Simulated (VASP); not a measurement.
SmNbS3:

```
Sm Nb S
1.0
     4.68818    0.00000    0.00000
     0.00000    4.68818    0.00000
     0.00000    0.00000    4.68818
Sm Nb S
1 1 3
Direct
  0.00000 0.00000 0.00000
  0.50000 0.50000 0.50000
  0.00000 0.50000 0.50000
  0.50000 0.00000 0.50000
  0.50000 0.50000 0.00000
```

The cell was built from a structure type or drawn by symmetry, and may not be a known phase.

```yaml
Program: VASP 6.6.1
Task: relaxation of cell and atoms
Functional: PBE
Potentials_or_basis: VASP PAW PBE potentials, release 64 (Sm_3, Nb_sv, S), 4f in core
Cutoff: 500 eV
k_mesh: 4 × 4 × 4
Occupations: gaussian, width 0.1 eV
Spin: collinear spin
Starting_moments: "[0.06, 0.4, 0.03, 0.03, 0.03] μB"
```

At the start: pressure 6.0 GPa; volume 20.61 Å³/atom.

Where does the relaxation end?

Over 3 steps the energy falls by 20.8 meV/atom and the volume is 21.79 Å³/atom (+5.8 %); space group Pm-3m (No. 221, to 0.1 Å) before and after; moment 0.83 μB per cell.

The path:
| step | energy change (eV) | largest force (eV/Å) | pressure (GPa) | volume (Å³) |
| --- | --- | --- | --- | --- |
| 1 | 0.0000 | 0.0000 | 5.96 | 103.04 |
| 2 | -0.0154 | 0.0000 | -4.52 | 114.91 |
| 3 | -0.1042 | 0.0000 | -0.04 | 108.97 |

Final structure:
```cif
data_structure
_symmetry_space_group_name_H-M 'P 1'
_symmetry_Int_Tables_number 1
_cell_length_a 4.7764
_cell_length_b 4.7764
_cell_length_c 4.7764
_cell_angle_alpha 90.000
_cell_angle_beta 90.000
_cell_angle_gamma 90.000
_cell_volume 108.97
loop_
_atom_site_label
_atom_site_type_symbol
_atom_site_fract_x
_atom_site_fract_y
_atom_site_fract_z
_atom_site_occupancy
Sm1 Sm 0.00000 0.00000 0.00000 1
Nb1 Nb 0.50000 0.50000 0.50000 1
S1 S 0.00000 0.50000 0.50000 1
S2 S 0.50000 0.00000 0.50000 1
S3 S 0.50000 0.50000 0.00000 1
```

Caveat: the magnetic or orbital state may not be the lowest; the highest band isn't always empty, so the run may have too few bands.

The PBE cell relaxation behind this (5 atoms in its input) took 2.3 min on one MPI rank of Intel Xeon Platinum 8488C (Sapphire Rapids). Launch command: `mpirun -np 1 vasp_std > vasp.out`. The host was shared with other jobs.

Follow-up:

The output of the VASP run above holds a warning:

```
Your highest band is occupied at some k-points! Unless you are
performing a calculation for an insulator or semiconductor, without
unoccupied bands, you have included TOO FEW BANDS!! Please increase
the parameter NBANDS in file INCAR to ensure that the highest band
is unoccupied at all k-points. It is always recommended to include
a few unoccupied bands to accelerate the convergence of
molecular-dynamics runs (even for insulators or semiconductors),
since the presence of unoccupied bands improves wavefunction
prediction and helps to suppress 'band-crossings'.
```

With 25 bands the highest one wasn't always empty. A run without an empty band can't tell whether further states should be occupied, and if they should, its results are off.

The run was repeated with this line in the INCAR, and nothing else changed:

```
NBANDS = 35
```

The warning no longer appears.

|  | first run | second run |
| --- | --- | --- |
| relaxed volume per atom (Å³) | 21.79 | 21.79 |
| relaxed length of the first cell vector (Å) | 4.776 | 4.776 |
| size of the cell's net moment (μB) | 0.83 | 0.83 |

Here the values hardly move, which could only be known by checking. The table's cell vectors are those of the input file, which needn't be the axes named or drawn above.

Both runs used VASP 6.6.1, the later one in a build with local bug fixes. The second took 194 s on one core of an Intel Xeon Platinum 8375C, on a shared host.
